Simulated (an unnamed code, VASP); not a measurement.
# Mo2C in two plane-wave programs

Wanted: the spread between two codes on one cell, functional and k mesh. The cell is taken from a series of runs on this material, whose earlier steps may have relaxed, scaled, displaced or heated it; both programs get it as it stands.

Program: the unnamed code. Level of theory: plane waves, with VASP 6.6.1 beside it; PBEsol. Results are calculated unless marked as measured.

## 1. The starting structure

The cell holds 3 atoms: 1 C and 2 Mo. Its edges and angles: a = 2.871 Å, b = 2.938 Å, c = 28.600 Å, α = 90.0°, β = 90.0°, γ = 119.3°. Vacuum lies along c.

Coordinates:

```xyz
3
Lattice="2.8711 0.0000 0.0000 -1.4356 2.5633 0.0000 0.0000 0.0000 28.6000" Properties=species:S:1:pos:R:3
C     0.0000    0.0000   10.0000
Mo    0.0000    1.6929   11.2141
Mo    1.4356    0.8704    8.7859
```

## 2. VASP: zone-centre phonons, PBEsol

Second derivatives magnify differences that forces hide, and they need a tight electronic threshold.

Lines of VASP's logs that name or quote its potential files are left out.

File INCAR:

```
SYSTEM = Mo2C
PREC = Accurate
ENCUT = 600
EDIFF = 1E-08
NELM = 120
ISMEAR = 1
SIGMA = 0.2
LREAL = .FALSE.
ALGO = Normal
GGA = PS
NBANDS = 22
LASPH = .TRUE.
LORBIT = 11
LWAVE = .FALSE.
LCHARG = .FALSE.
ISIF = 2
LDIPOL = .TRUE.
IDIPOL = 3
DIPOL = 0.5 0.5 0.35
LVHAR = .TRUE.
IBRION = 8
GGA_COMPAT = .FALSE.
NELMDL = -8
KPAR = 2
```

File POSCAR:

```
Mo2C
1.0
    2.8711019592      0.0000000000      0.0000000000
   -1.4355509796      2.5633476634      0.0000000000
    0.0000000000      0.0000000000     28.6000000000
C Mo
1 2
Direct
    0.0000000000      0.0000000000      0.3496503497
    0.3302159503      0.6604319005      0.3921003656
    0.6697840497      0.3395680995      0.3072003338
```

File KPOINTS:

```
Automatic mesh
0
Gamma
18 18 1
0 0 0
```

Potentials, in the order of the species: C and Mo_sv (PBE family, release 64).

Run with:

```bash
> mpirun -np 2 vasp_std
```

Numbers of over 12 decimals in the logs are rounded to 6 here.

The program printed:

```text
[banner, memory and clock lines left out]
running    2 mpi-ranks, on    1 nodes
 distrk:  each k-point on    1 cores,    2 groups
 distr:  one band on    1 cores,    1 groups

 POSCAR found type information on POSCAR C Mo
 POSCAR found :  2 types and       3 ions
|                                                                             |
|               ----> ADVICE to this user running VASP <----                  |
|                                                                             |
|     You enforced a specific xc type in the INCAR file but a different       |
|     [... a line on the potential file left out ...]
|     I HOPE YOU KNOW WHAT YOU ARE DOING!                                     |
|                                                                             |

 LDA part: xc-table for (Slater+PW92), standard interpolation
 POSCAR, INCAR and KPOINTS ok, starting setup
 FFT: planning ... GRIDC
 FFT: planning ... GRID_SOFT
 FFT: planning ... GRID
 WAVECAR not read
 entering main loop
       N       E                     dE             d eps       ncg     rms          rms(c)
DAV:   1     0.288562634861E+03    0.28856E+03   -0.19227E+04  5372   0.131E+03
DAV:   2    -0.201293998746E+02   -0.30869E+03   -0.29876E+03  5320   0.340E+02
DAV:   3    -0.352270751143E+02   -0.15098E+02   -0.14372E+02  5016   0.681E+01
DAV:   4    -0.357293966178E+02   -0.50232E+00   -0.49057E+00  5110   0.113E+01
DAV:   5    -0.357440284042E+02   -0.14632E-01   -0.14607E-01  5002   0.165E+00
DAV:   6    -0.357447754579E+02   -0.74705E-03   -0.74699E-03  5432   0.304E-01
DAV:   7    -0.357447846522E+02   -0.91944E-05   -0.91938E-05  5032   0.328E-02
DAV:   8    -0.357447848192E+02   -0.16696E-06   -0.16726E-06  5464   0.446E-03    0.372E+01
DAV:   9    -0.309009343385E+02    0.48439E+01   -0.26474E+01  4280   0.339E+01    0.689E+00
DAV:  10    -0.306809656798E+02    0.21997E+00   -0.15333E+00  4394   0.913E+00    0.508E+00
DAV:  11    -0.306281028920E+02    0.52863E-01   -0.20884E-01  4958   0.284E+00    0.426E-01
DAV:  12    -0.306251883773E+02    0.29145E-02   -0.15753E-02  4888   0.696E-01    0.203E-01
DAV:  13    -0.306249012983E+02    0.28708E-03   -0.21680E-03  4910   0.378E-01    0.705E-02
DAV:  14    -0.306251415160E+02   -0.24022E-03   -0.28674E-04  5118   0.105E-01    0.432E-02
[...]
DAV:  21    -0.306265102301E+02   -0.10324E-04   -0.22495E-07  4292   0.155E-03    0.670E-04
DAV:  22    -0.306265299350E+02   -0.19705E-04   -0.86125E-07  3786   0.170E-03    0.544E-04
DAV:  23    -0.306265359370E+02   -0.60020E-05   -0.23716E-07  3984   0.143E-03    0.533E-04
DAV:  24    -0.306265384261E+02   -0.24891E-05   -0.81047E-08  4030   0.805E-04    0.109E-04
DAV:  25    -0.306265391139E+02   -0.68776E-06   -0.15256E-08  3558   0.307E-04    0.418E-05
DAV:  26    -0.306265393412E+02   -0.22728E-06   -0.46663E-09  3236   0.174E-04    0.309E-05
DAV:  27    -0.306265393762E+02   -0.34989E-07   -0.34845E-10  3042   0.864E-05    0.177E-05
DAV:  28    -0.306265393841E+02   -0.79372E-08    0.17174E-10  2962   0.527E-05
   1 F= -.30626539E+02 E0= -.30628801E+02  d E =0.678339E-02
 Linear response reoptimize wavefunctions to high precision
DAV:   1    -0.306265393838E+02    0.35288E-09    0.32177E-10  2966   0.336E-05
DAV:   2    -0.306265393838E+02   -0.21828E-10    0.41716E-10  2968   0.125E-05
 Linear response DOF=           6
 Linear response progress:
  Degree of freedom:   1/  6
       N       E                     dE             d eps       ncg     rms          rms(c)
RMM:   1    -0.126502180269E+00   -0.12650E+00   -0.26695E-03  8711   0.180E+00
RMM:   2    -0.116058601653E+00    0.10444E-01   -0.10706E-02  6147   0.439E-01    0.288E-01
RMM:   3    -0.116398408740E+00   -0.33981E-03   -0.16079E-03  6256   0.184E-01    0.154E-01
RMM:   4    -0.117325845116E+00   -0.92744E-03   -0.77051E-04  6303   0.135E-01    0.204E-02
RMM:   5    -0.117212026657E+00    0.11382E-03   -0.43840E-05  6763   0.361E-02    0.414E-03
RMM:   6    -0.117207143297E+00    0.48834E-05   -0.47298E-06  7381   0.840E-03    0.184E-03
RMM:   7    -0.117199819338E+00    0.73240E-05   -0.33069E-07  6497   0.239E-03    0.424E-04
RMM:   8    -0.117205918101E+00   -0.60988E-05   -0.46622E-08  7084   0.989E-04    0.162E-04
RMM:   9    -0.117206036504E+00   -0.11840E-06   -0.31598E-09  7363   0.283E-04    0.154E-05
[...]
RMM:  11    -0.117446960123E+00   -0.38155E-06    0.89716E-09  6987   0.687E-05    0.215E-05
RMM:  12    -0.117447039587E+00   -0.79464E-07    0.76395E-09  6731   0.296E-05    0.552E-06
RMM:  13    -0.117447040927E+00   -0.13399E-08    0.10448E-09  6655   0.135E-05    0.358E-06
 first order change of Fermi-energy   0.23728E-03
 force on displaced ion       1 direction 2 :  -0.000 -15.968   0.835
 Linear response progress:
  Degree of freedom:   3/  6
       N       E                     dE             d eps       ncg     rms          rms(c)
RMM:   1    -0.164529480742E+00   -0.16453E+00   -0.65946E-02 11239   0.227E+00
RMM:   2    -0.150253385981E+00    0.14276E-01   -0.18683E-02  6296   0.684E-01    0.825E-01
RMM:   3    -0.211381478295E+00   -0.61128E-01   -0.82831E-02  7657   0.102E+00    0.131E+00
RMM:   4    -0.142793794823E+00    0.68588E-01   -0.52923E-02  7466   0.101E+00    0.590E-01
RMM:   5    -0.142221778640E+00    0.57202E-03    0.46739E-04  5931   0.182E-01    0.297E-01
[...]
RMM:   2    -0.543444852986E+00    0.20350E+00   -0.30466E-01 10434   0.388E+00    0.211E-01
RMM:   3    -0.541852811572E+00    0.15920E-02   -0.11550E-02 14340   0.630E-01    0.121E-01
RMM:   4    -0.540290311479E+00    0.15625E-02   -0.20177E-03 15514   0.239E-01    0.415E-02
RMM:   5    -0.540129033701E+00    0.16128E-03   -0.32830E-04 16611   0.807E-02    0.147E-02
RMM:   6    -0.540171763833E+00   -0.42730E-04   -0.16834E-04 15093   0.345E-02    0.120E-02
RMM:   7    -0.540251146153E+00   -0.79382E-04   -0.20324E-04 14297   0.199E-02    0.298E-03
RMM:   8    -0.540338601213E+00   -0.87455E-04   -0.13835E-04 14281   0.122E-02    0.126E-03
RMM:   9    -0.540342588676E+00   -0.39875E-05   -0.79301E-05 15734   0.538E-03    0.321E-04
RMM:  10    -0.540339741963E+00    0.28467E-05   -0.51932E-05 15627   0.291E-03    0.130E-04
RMM:  11    -0.540338813553E+00    0.92841E-06   -0.35127E-05 15552   0.174E-03    0.113E-04
RMM:  12    -0.540340395706E+00   -0.15822E-05   -0.22704E-05 14998   0.115E-03    0.634E-05
RMM:  13    -0.540341905543E+00   -0.15098E-05   -0.14555E-05 15446   0.767E-04    0.275E-05
RMM:  14    -0.540343067873E+00   -0.11623E-05   -0.91116E-06 15925   0.505E-04    0.111E-05
RMM:  15    -0.540342541768E+00    0.52610E-06   -0.57606E-06 13824   0.320E-04    0.274E-05
RMM:  16    -0.540342556280E+00   -0.14512E-07   -0.38934E-06 16039   0.198E-04    0.351E-05
RMM:  17    -0.540342682188E+00   -0.12591E-06   -0.25889E-06 15028   0.135E-04    0.358E-05
RMM:  18    -0.540342645556E+00    0.36632E-07   -0.16916E-06 14672   0.892E-05    0.407E-05
RMM:  19    -0.540342663233E+00   -0.17677E-07   -0.11492E-06 14948   0.606E-05    0.430E-05
RMM:  20    -0.540342659684E+00    0.35485E-08   -0.76376E-07 10442   0.411E-05    0.451E-05
RMM:  21    -0.540342702096E+00   -0.42412E-07   -0.51267E-07 14396   0.304E-05    0.448E-05
 first order change of Fermi-energy  -0.65367E-03
 force on displaced ion       2 direction 1 :  -8.726   0.023  -0.003
 Linear response progress:
  Degree of freedom:   5/  6
       N       E                     dE             d eps       ncg     rms          rms(c)
RMM:   1    -0.753453617408E+00   -0.75345E+00    0.37287E+00  4116   0.207E+01
RMM:   2    -0.548297898406E+00    0.20516E+00   -0.30699E-01  5819   0.393E+00    0.212E-01
RMM:   3    -0.546950008218E+00    0.13479E-02   -0.11279E-02  8006   0.625E-01    0.122E-01
[... 3 lines left out ...]
RMM:   7    -0.545494507441E+00   -0.89611E-04   -0.22195E-05  8039   0.188E-02    0.287E-03
RMM:   8    -0.545533934695E+00   -0.39427E-04    0.39953E-06  8189   0.795E-03    0.194E-03
RMM:   9    -0.545577145597E+00   -0.43211E-04   -0.54145E-06  7666   0.480E-03    0.322E-04
RMM:  10    -0.545573812994E+00    0.33326E-05   -0.65079E-06  8872   0.226E-03    0.169E-04
RMM:  11    -0.545573189042E+00    0.62395E-06   -0.50345E-06  8702   0.115E-03    0.622E-05
RMM:  12    -0.545573832386E+00   -0.64334E-06   -0.32312E-06  8651   0.680E-04    0.330E-05
RMM:  13    -0.545574440263E+00   -0.60788E-06   -0.21281E-06  8502   0.437E-04    0.160E-05
RMM:  14    -0.545574682678E+00   -0.24242E-06   -0.13293E-06  9300   0.266E-04    0.126E-05
RMM:  15    -0.545575146159E+00   -0.46348E-06   -0.94042E-07  7928   0.183E-04    0.484E-06
RMM:  16    -0.545575123081E+00    0.23077E-07   -0.57355E-07  9015   0.110E-04    0.317E-06
RMM:  17    -0.545575322271E+00   -0.19919E-06   -0.39989E-07  7551   0.822E-05    0.326E-06
RMM:  18    -0.545575256518E+00    0.65753E-07   -0.22460E-07  7930   0.487E-05    0.102E-06
RMM:  19    -0.545575293061E+00   -0.36544E-07   -0.14126E-07  8189   0.336E-05    0.653E-07
RMM:  20    -0.545575301498E+00   -0.84364E-08   -0.10043E-07  7678   0.213E-05    0.540E-07
RMM:  21    -0.545575305763E+00   -0.42646E-08   -0.68050E-08  7094   0.147E-05    0.710E-07
 first order change of Fermi-energy  -0.46725E-01
 force on displaced ion       2 direction 2 :  -0.000  -7.776  -0.454
 Linear response progress:
  Degree of freedom:   6/  6
       N       E                     dE             d eps       ncg     rms          rms(c)
RMM:   1    -0.110593721523E+01   -0.11059E+01    0.38101E+00  4991   0.205E+01
RMM:   2    -0.906505155048E+00    0.19943E+00   -0.35159E-01  5921   0.410E+00    0.154E+00
RMM:   3    -0.195460862227E+01   -0.10481E+01   -0.11814E+00  7618   0.423E+00    0.583E+00
RMM:   4    -0.770084499774E+00    0.11845E+01   -0.47053E-01  8197   0.299E+00    0.681E-01
RMM:   5    -0.761229187727E+00    0.88553E-02   -0.57930E-02  8953   0.908E-01    0.157E-01
RMM:   6    -0.761804091978E+00   -0.57490E-03   -0.81652E-03  8685   0.369E-01    0.530E-02
RMM:   7    -0.762083308701E+00   -0.27922E-03   -0.16154E-03  8860   0.153E-01    0.231E-02
RMM:   8    -0.762159565714E+00   -0.76257E-04   -0.31080E-04  8025   0.691E-02    0.104E-02
RMM:   9    -0.762234202433E+00   -0.74637E-04   -0.30357E-05  8903   0.321E-02    0.659E-03
RMM:  10    -0.762330949529E+00   -0.96747E-04    0.16475E-05  7561   0.180E-02    0.452E-03
RMM:  11    -0.762402865957E+00   -0.71916E-04    0.57772E-06  8149   0.106E-02    0.192E-03
RMM:  12    -0.762424296228E+00   -0.21430E-04    0.63280E-06  7732   0.722E-03    0.167E-03
RMM:  13    -0.762423056618E+00    0.12396E-05    0.11141E-05  7530   0.463E-03    0.822E-04
RMM:  14    -0.762415753350E+00    0.73033E-05    0.20543E-06  8123   0.285E-03    0.753E-04
[...]
RMM:  18    -0.762374224344E+00    0.81731E-06    0.74983E-07  7920   0.390E-04    0.537E-05
RMM:  19    -0.762375000664E+00   -0.77632E-06    0.85049E-07  8087   0.224E-04    0.235E-05
RMM:  20    -0.762375989281E+00   -0.98862E-06    0.57247E-07  7877   0.148E-04    0.234E-05
RMM:  21    -0.762376898406E+00   -0.90912E-06    0.37959E-07  7642   0.109E-04    0.200E-05
RMM:  22    -0.762378248131E+00   -0.13497E-05    0.21816E-07  8004   0.815E-05    0.132E-05
RMM:  23    -0.762378998428E+00   -0.75030E-06    0.15915E-07  8133   0.512E-05    0.965E-06
RMM:  24    -0.762379431302E+00   -0.43287E-06    0.80392E-08  7505   0.357E-05    0.155E-06
RMM:  25    -0.762379439301E+00   -0.79992E-08    0.55246E-08  7324   0.187E-05    0.713E-07
 first order change of Fermi-energy  -0.41814E+00
 force on displaced ion       2 direction 3 :   0.000  -0.437 -45.087
 Linear response finished
```

OUTCAR, selected parts (step 2):

```text
ion  position               nearest neighbor table
   1  0.000  0.000  0.350-   3 2.07   2 2.07   3 2.07   2 2.07   3 2.08   2 2.08
   2  0.330  0.660  0.392-   1 2.07   1 2.07   1 2.08   3 2.94   3 2.94   3 2.99
   3  0.670  0.340  0.307-   1 2.07   1 2.07   1 2.08   2 2.94   2 2.94   2 2.99

  LATTYP: Found a base centered orthorhombic cell.
 ALAT       =     2.8711019592
 B/A-ratio  =     1.7856193892
 C/A-ratio  =     9.9613320622

 Subroutine GETGRP returns: Found  4 space group operations
 (whereof  2 operations were pure point group operations)

The static configuration has the point symmetry C_1h.
 The point group associated with its full space group is C_2h.

 Found     91 irreducible k-points:

   k-points           NKPTS =     91   k-points in BZ     NKDIM =     91   number of bands    NBANDS=     22

   dimension x,y,z NGX =    24 NGY =   24 NGZ =  240
   dimension x,y,z NGXF=    48 NGYF=   48 NGZF=  480

   ENCUT  =  600.0 eV  44.10 Ry    6.64 a.u.   5.73  5.87 57.12*2*pi/ulx,y,z

   NELECT =      32.0000    total number of electrons

 k-points in reciprocal lattice and weights: Automatic mesh
   0.00000000  0.00000000  0.00000000       0.003
   0.05555556  0.00000000  0.00000000       0.012
   0.11111111  0.00000000  0.00000000       0.012
   0.16666667  0.00000000  0.00000000       0.012
   0.22222222  0.00000000  0.00000000       0.012
   0.27777778  0.00000000  0.00000000       0.012
   0.33333333 -0.00000000  0.00000000       0.012
   0.38888889  0.00000000  0.00000000       0.012
   0.44444444  0.00000000  0.00000000       0.012
[...]
0.11111111  0.44444444  0.00000000       0.006
   0.00000000  0.50000000  0.00000000       0.003

 dipolmoment           0.000000      0.000000      0.000000 electrons x Angstroem

 average (electrostatic) potential at core
       1 -57.6695       2 -83.6352       3 -83.6352

  Total        1.4884692     -0.9527933      0.0249274      0.0000000      0.0033864      0.0000000
  in kB       11.3299571     -7.2524898      0.1897430      0.0000000      0.0257764      0.0000000
  external PRESSURE =       1.4224034 kB  Pullay stress =       0.0000000 kB

  energy-cutoff  :      600.00
  volume of cell :      210.49
      direct lattice vectors                 reciprocal lattice vectors
     2.871101959  0.000000000  0.000000000     0.348298324  0.195057427  0.000000000
    -1.435550980  2.563347663  0.000000000     0.000000000  0.390114854  0.000000000
     0.000000000  0.000000000 28.600000000     0.000000000  0.000000000  0.034965035

 POSITION                                       TOTAL-FORCE (eV/Angst)
 -----------------------------------------------------------------------------------
      0.00000      0.00000     10.00000         0.000000     -0.000000      0.000000
      0.00000      1.69292     11.21407         0.000000      0.001451      0.029084
      1.43555      0.87043      8.78593         0.000000     -0.001451     -0.029084
 -----------------------------------------------------------------------------------
    total drift:                                0.000000      0.000001      0.000032

 Eigenvectors and eigenvalues of the dynamical matrix
 ----------------------------------------------------

   1 f  =   22.500689 THz   141.376002 2PiTHz  750.542213 cm-1    93.055333 meV
             X         Y         Z           dx          dy          dz
      0.000000  0.000000 10.000000    -0.000000    0.086261   -0.617175
      0.000000  1.692917 11.214070     0.000000   -0.015245    0.552806
      1.435551  0.870431  8.785930     0.000000   -0.015245    0.552806

   2 f  =   19.003098 THz   119.399989 2PiTHz  633.875136 cm-1    78.590465 meV
             X         Y         Z           dx          dy          dz
      0.000000  0.000000 10.000000     0.970096   -0.000000   -0.000000
      0.000000  1.692917 11.214070    -0.171630    0.000000    0.000000
      1.435551  0.870431  8.785930    -0.171630    0.000000    0.000000

   3 f  =   18.550852 THz   116.558438 2PiTHz  618.789803 cm-1    76.720123 meV
             X         Y         Z           dx          dy          dz
      0.000000  0.000000 10.000000     0.000000    0.966157    0.041846
      0.000000  1.692917 11.214070    -0.000000   -0.170810   -0.056732
      1.435551  0.870431  8.785930     0.000000   -0.170810   -0.056732

   4 f  =    5.874105 THz    36.908091 2PiTHz  195.939058 cm-1    24.293336 meV
             X         Y         Z           dx          dy          dz
      0.000000  0.000000 10.000000    -0.000000    0.000000    0.000000
      0.000000  1.692917 11.214070     0.000000    0.153167    0.690319
      1.435551  0.870431  8.785930     0.000000   -0.153167   -0.690319

   5 f  =    4.814710 THz    30.251717 2PiTHz  160.601449 cm-1    19.912033 meV
             X         Y         Z           dx          dy          dz
      0.000000  0.000000 10.000000    -0.000000   -0.000000   -0.000000
      0.000000  1.692917 11.214070    -0.707107    0.000000   -0.000000
      1.435551  0.870431  8.785930     0.707107   -0.000000    0.000000

   6 f  =    4.307790 THz    27.066642 2PiTHz  143.692405 cm-1    17.815580 meV
             X         Y         Z           dx          dy          dz
      0.000000  0.000000 10.000000    -0.000000   -0.000000    0.000000
      0.000000  1.692917 11.214070    -0.000000   -0.690319    0.153167
      1.435551  0.870431  8.785930     0.000000    0.690319   -0.153167

   7 f/i=    0.000202 THz     0.001266 2PiTHz    0.006722 cm-1     0.000833 meV
             X         Y         Z           dx          dy          dz
      0.000000  0.000000 10.000000     0.242722   -0.000000    0.000000
      0.000000  1.692917 11.214070     0.685961   -0.000000    0.000000
      1.435551  0.870431  8.785930     0.685961   -0.000000    0.000000

   8 f/i=    0.002967 THz     0.018643 2PiTHz    0.098970 cm-1     0.012271 meV
             X         Y         Z           dx          dy          dz
      0.000000  0.000000 10.000000    -0.000000   -0.242557    0.000003
      0.000000  1.692917 11.214070    -0.000000   -0.685991    0.000008
      1.435551  0.870431  8.785930    -0.000000   -0.685991    0.000008

   9 f/i=   17.394509 THz   109.292921 2PiTHz  580.218355 cm-1    71.937875 meV
             X         Y         Z           dx          dy          dz
      0.000000  0.000000 10.000000     0.000000    0.016302    0.785713
      0.000000  1.692917 11.214070     0.000000   -0.002875    0.437249
      1.435551  0.870431  8.785930     0.000000   -0.002875    0.437249

 ELASTIC MODULI CONTR FROM IONIC RELAXATION (kBar)
 Direction    XX          YY          ZZ          XY          YZ          ZX
 --------------------------------------------------------------------------------
 XX        -780.8666   -604.3081   -399.3348      0.0000     55.9685     -0.0000
 YY        -604.3081   -561.7544   -369.2740      0.0000    -48.4655     -0.0000
 ZZ        -399.3348   -369.2740   -242.7787      0.0000    -30.1334     -0.0000
 XY           0.0000      0.0000      0.0000    -17.0422     -0.0000     53.9165
 YZ          55.9685    -48.4655    -30.1334     -0.0000    -93.5425      0.0000
 ZX          -0.0000     -0.0000     -0.0000     53.9165      0.0000   -170.5754
 --------------------------------------------------------------------------------

 vacuum level on the upper side and lower side of the slab         3.066         3.066
```

Energies printed during the response cycles are not total energies of the cell. The PAW data sets were made with PBE, which is usual practice but a small mismatch for other functionals.

## Rerun: the dipole correction in a response run

The input of VASP's phonon run in step 2 combines linear response (IBRION = 8) with the dipole correction (LDIPOL). VASP doesn't warn of that, but in this version the combination can spoil the modes that move atoms along the normal. The modes show it: a free slab can be moved in any direction at no cost, so three of them must be zero, yet only two lie within 10 cm⁻¹ of zero.

The rerun leaves the dipole correction out. Changes to INCAR:

```diff
-LDIPOL = .TRUE.
-IDIPOL = 3
-DIPOL = 0.5 0.5 0.35
-LVHAR = .TRUE.
-KPAR = 2
+KPAR = 8
```

KPAR shares the k points among the ranks. The runs of the test:

| run | LDIPOL |
| --- | --- |
| first run | on |
| rerun | off |
| finite displacements | on |

The modes in cm⁻¹, with imaginary ones negative and each column sorted, so that a row need not be the same vibration throughout:

| no. | first run | rerun | finite displacements |
| --- | --- | --- | --- |
| 1 | -580.2 | -0.1 | 0.0 |
| 2 | -0.1 | 0.0 | 0.0 |
| 3 | 0.0 | 0.0 | 0.0 |
| 4 | 143.7 | 143.7 | 143.8 |
| 5 | 160.6 | 160.4 | 160.4 |
| 6 | 195.9 | 196.3 | 196.5 |
| 7 | 618.8 | 616.1 | 616.1 |
| 8 | 633.9 | 633.9 | 633.7 |
| 9 | 750.5 | 688.4 | 688.4 |

Finite displacements (IBRION = 6) are an independent check, and do work with the dipole correction. Row by row, the rerun and that check differ by at most 0.2 cm⁻¹. The first run was on 2 MPI ranks of Intel Xeon 6975P-C (Granite Rapids), shared host. The new runs used another build of VASP 6.6.1, on 8 MPI ranks of AMD EPYC (Zen 3) in a virtual machine, shared host.

Row by row, the first run and the rerun differ most at no. 1 (-580.2 against -0.1 cm⁻¹) and no. 9 (750.5 against 688.4 cm⁻¹). These values supersede the first ones. Other numbers and conclusions above still rest on the first settings, and may be off too.

[end of part 1 of 2]

[Lines on the potential files, build, host, timing and source positions are cut from VASP's logs without a mark.]

[Logs are printed without paths, hosts, clocks, repeated set-up lines and the standing remarks that a program may print on its own settings, such as how far it seeks lower states.]

[Hosts, paths, dates, database ids (printed as entryN), source tags and the programs' standing remarks are cut or masked in the printed files.]

[VASP runs that did not converge can be left out without a line of their own.]
